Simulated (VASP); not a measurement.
# Si (P6_3/mmc) in VASP: notebook, part 3 of 3

VASP 6.6.1.

## 6. Relaxation of cell and atoms, PBE

This run uses another cell than the first one, of 20.02 Å³/atom, 1.373 times its volume.

File INCAR:

```
ALGO = Normal
EDIFF = 1E-6
EDIFFG = -0.04
ENCUT = 600
GGA = PE
IBRION = 2
ISIF = 3
ISMEAR = 0
LASPH = True
LCHARG = False
LREAL = False
LWAVE = False
NELM = 100
NSW = 90
PREC = Accurate
SIGMA = 0.1
```

File KPOINTS:

```
k-points
0
Gamma
  6 6 2
```

File POSCAR:

```
Si
1.0
    3.0574570700      0.0000000000      0.0000000000
   -1.5287285400      2.6478355000      0.0000000000
    0.0000000000      0.0000000000     14.8380658300
Si
6
Direct
    0.6666666700      0.3333333300      0.9172385900
    0.0000000000      0.0000000000      0.2500000000
    0.6666666700      0.3333333300      0.5827614100
    0.3333333300      0.6666666700      0.4172385900
    0.0000000000      0.0000000000      0.7500000000
    0.3333333300      0.6666666700      0.0827614100
```

Potentials or basis: VASP PAW PBE potentials, release 64 (Si).

Run with:

```bash
$ cat potpaw_PBE.64/Si/POTCAR > POTCAR
$ mpirun -np 1 vasp_std > vasp.out
```

OUTCAR:

```text
EDIFF = 1E-6
   EDIFFG = -0.04
   ENCUT = 600
   GGA = PE
   IBRION = 2
   ISIF = 3
   ISMEAR = 0
   LASPH = True
   LREAL = False
   NELM = 100
   NSW = 90
   PREC = Accurate

 ion  position               nearest neighbor table
   1  0.667  0.333  0.917-   6 3.02   6 3.02   6 3.02   5 3.05   5 3.05   5 3.05
   2  0.000  0.000  0.250-   4 3.05   6 3.05   4 3.05   6 3.05   4 3.05   6 3.05
   3  0.667  0.333  0.583-   4 3.02   4 3.02   4 3.02   5 3.05   5 3.05   5 3.05
   4  0.333  0.667  0.417-   3 3.02   3 3.02   3 3.02   2 3.05   2 3.05   2 3.05
   5  0.000  0.000  0.750-   1 3.05   3 3.05   1 3.05   3 3.05   1 3.05   3 3.05
   6  0.333  0.667  0.083-   1 3.02   1 3.02   1 3.02   2 3.05   2 3.05   2 3.05

  LATTYP: Found a hexagonal cell.
 ALAT       =     3.0574570700
 C/A-ratio  =     4.8530741365

  Lattice vectors:

 A1 = (   3.0574570700,   0.0000000000,   0.0000000000)
 A2 = (  -1.5287285400,   2.6478355000,   0.0000000000)
 A3 = (   0.0000000000,   0.0000000000,  14.8380658300)

[... 824 lines left out ...]
      3       3.9590      2.00000
      4       3.9590      2.00000
      5       4.1856      2.00000
      6       4.1856      2.00000
[... 8 lines left out ...]
     15       9.2498      2.00000
     16       9.2498      2.00000

[... ionic steps 4 to 16 ...]

--------------------------------------- Ionic step       17  -------------------------------------------

 number of electron      24.0000001 magnetization

------------------------ aborting loop because EDIFF is reached ----------------------------------------
[... 75 lines left out ...]
--------------------------------------- Ionic step       19  -------------------------------------------

 number of electron      24.0000001 magnetization

 Free energy of the ion-electron system (eV)
  ---------------------------------------------------
  ext. energy  EPLUGINS =         0.00000000
  ---------------------------------------------------
  free energy    TOTEN  =       -29.45192727 eV

  energy without entropy =      -29.44775864  energy(sigma->0) =      -29.44984295

 E-fermi :   9.7051     XC(G=0): -11.0957

 val. band max:        9.5720881446   @ k =   0.1667   0.1667   0.0000
 cond. band min:       9.7653315950   @ k =   0.1667   0.1667   0.0000
 fundamental gap:      0.1932434504
 Fermi energy:         9.7050823822
[... 297 lines left out ...]
  FREE ENERGIE OF THE ION-ELECTRON SYSTEM (eV)
  ---------------------------------------------------
  free  energy   TOTEN  =       -29.4519272664 eV

  energy  without entropy=      -29.4477586427  energy(sigma->0) =      -29.44984295

 reached required accuracy - stopping structural energy minimisation
```

It took 4.4 min on 1 thread of Intel Xeon Platinum 8259CL at 2.50GHz (Skylake/Cascade Lake), shared host; peak memory 0.25 GiB.

What came out:

| Property | Result |
| --- | --- |
| Free energy | -29.4519 eV |
| Relaxed volume | 14.75 Å³/atom |
| Relaxed cell | a = 2.930 Å, b = 2.930 Å, c = 11.904 Å, α = 90.00°, β = 90.00°, γ = 120.00° |
| Space group after relaxing (to 0.05 Å) | P6_3/mmc (No. 194) |
| Energy gained by relaxing | 402.7 meV/atom |
| Ionic steps | 19 |
| Pressure after relaxing | 0.0 GPa |
| Largest force after relaxing | 0.004 eV/Å |

Forces in eV/Å, atoms in the order of the input:
```
Si   0.000  0.000 -0.004
Si   0.000  0.000  0.000
Si   0.000  0.000  0.004
Si   0.000  0.000 -0.004
Si   0.000  0.000  0.000
Si   0.000  0.000  0.004
```

The path:
```csv
step,energy change (eV),largest force (eV/Å),pressure (GPa),volume (Å³)
1,0.0000,0.0406,-12.79,120.12
2,-1.8594,0.0836,-6.39,94.38
3,-2.0432,0.1135,-0.76,87.43
4,-2.0463,0.1111,0.30,86.42
5,-2.0731,0.0277,0.23,86.56
6,-2.2138,0.1605,0.23,86.96
7,-2.3294,0.5683,0.77,87.55
8,-2.3323,0.5870,0.82,87.65
9,-2.3324,0.5921,0.83,87.68
10,-2.3369,0.5737,0.75,87.75
11,-2.3495,0.5215,0.51,87.93
12,-2.3705,0.4276,0.06,88.31
13,-2.3987,0.2624,-0.72,89.07
14,-2.3986,0.1519,-1.87,90.61
15,-2.4089,0.0967,-1.33,89.78
16,-2.4143,0.0486,-0.63,89.11
17,-2.4156,0.0026,0.00,88.54
18,-2.4156,0.0049,-0.01,88.57
19,-2.4160,0.0035,-0.01,88.50
```

Final structure:
```cif
data_structure
_symmetry_space_group_name_H-M 'P 1'
_symmetry_Int_Tables_number 1
_cell_length_a 2.9299
_cell_length_b 2.9299
_cell_length_c 11.9042
_cell_angle_alpha 90.000
_cell_angle_beta 90.000
_cell_angle_gamma 120.000
_cell_volume 88.50
loop_
_atom_site_label
_atom_site_type_symbol
_atom_site_fract_x
_atom_site_fract_y
_atom_site_fract_z
_atom_site_occupancy
Si1 Si 0.66667 0.33333 0.91853 1
Si2 Si 0.00000 0.00000 0.25000 1
Si3 Si 0.66667 0.33333 0.58147 1
Si4 Si 0.33333 0.66667 0.41853 1
Si5 Si 0.00000 0.00000 0.75000 1
Si6 Si 0.33333 0.66667 0.08147 1
```

Levels at points of the mesh, in eV from the Fermi level:
```csv
k point,band 10,band 11,band 12,band 13,band 14,band 15
"(0.00, 0.00, 0.00)",5.48,5.48,5.74,5.74,6.05,6.05
"(0.50, 0.00, 0.00)",-4.32,-0.35,-0.20,0.80,0.81,1.17
"(0.00, 0.00, 0.50)",5.56,5.58,5.58,5.58,5.58,6.35
"(0.50, 0.00, 0.50)",-2.68,-2.13,-2.13,1.39,1.39,3.04
```

Caveat: the k mesh is coarse (spacing up to 0.40 Å⁻¹), so the values aren't converged; the volume moved by over 15 % at a fixed basis, so the end points are rough; the bands computed are all filled at some k points, so no gap is given.

## 7. Summary

| task | cell | k mesh | cutoff (eV) | mesh quality | gap on the mesh (eV) | pressure (GPa) | relaxed volume (Å³/atom) | largest force (eV/Å) |
| --- | --- | --- | --- | --- | --- | --- | --- | --- |
| single point | P6_3/mmc, 14.58 Å³/atom | 15 × 15 × 4 | 520 | not flagged | none | 0.0 | - | - |
| relaxation of cell and atoms | relaxed | 15 × 15 × 4 | 600 | not flagged | - | 0.0 | 14.59 | - |
| single point | P6_3/mmc, 20.02 Å³/atom | 6 × 6 × 2 | 520 | coarse | none | -12.7 | - | 0.01 |
| single point | P6_3/mmc, 14.75 Å³/atom | 6 × 6 × 2 | 520 | coarse | none | 0.0 | - | 0.02 |
| relaxation of cell and atoms | relaxed | 6 × 6 × 2 | 600 | coarse | - | 0.0 | 14.75 | - |

Alike in all rows: level PBE; potentials or basis VASP PAW PBE potentials, release 64 (Si); no spin polarisation; smearing gaussian 0.1 eV.

Caveats: some runs use coarse meshes; the bands computed are all filled at some k points, so no gap is given (some runs); the volume moved by over 15 % at a fixed basis, so the end points are rough (some runs).

Total energies depend on the potentials used, so only differences within one code and one set of settings carry meaning.

A closer look at the VASP input:

There is a warning in the output of some of the VASP runs behind these results:

```
Your highest band is occupied at some k-points! Unless you are
performing a calculation for an insulator or semiconductor, without
unoccupied bands, you have included TOO FEW BANDS!! Please increase
the parameter NBANDS in file INCAR to ensure that the highest band
is unoccupied at all k-points. It is always recommended to include
a few unoccupied bands to accelerate the convergence of
molecular-dynamics runs (even for insulators or semiconductors),
since the presence of unoccupied bands improves wavefunction
prediction and helps to suppress 'band-crossings'.
```

With so few bands the highest one wasn't always empty. A run without an empty band can't tell whether further states should be occupied, and if they should, its results are off.

Each run in the table below was done again with the change shown and all else as before. The warning no longer appears. No other runs are compared here.

| run | change | quantity | first run | second run |
| --- | --- | --- | --- | --- |
| Si, PBE, 15×15×4 mesh; its input isn't in this part, but step 7 uses its results | NBANDS default → 23 | relaxed volume per atom (Å³) | 14.59 | 14.57 |
| step 6: Si, PBE, 6×6×2 mesh | NBANDS default → 23 | energy per atom, σ → 0 (eV) | -4.9083 | -4.9082 |

The values in the table hardly move, which could only be known by checking.

All runs used VASP 6.6.1, the later ones in a build with local bug fixes. The second runs took 5.5 min to 12 min each on one core of an Intel Xeon, on a shared host.
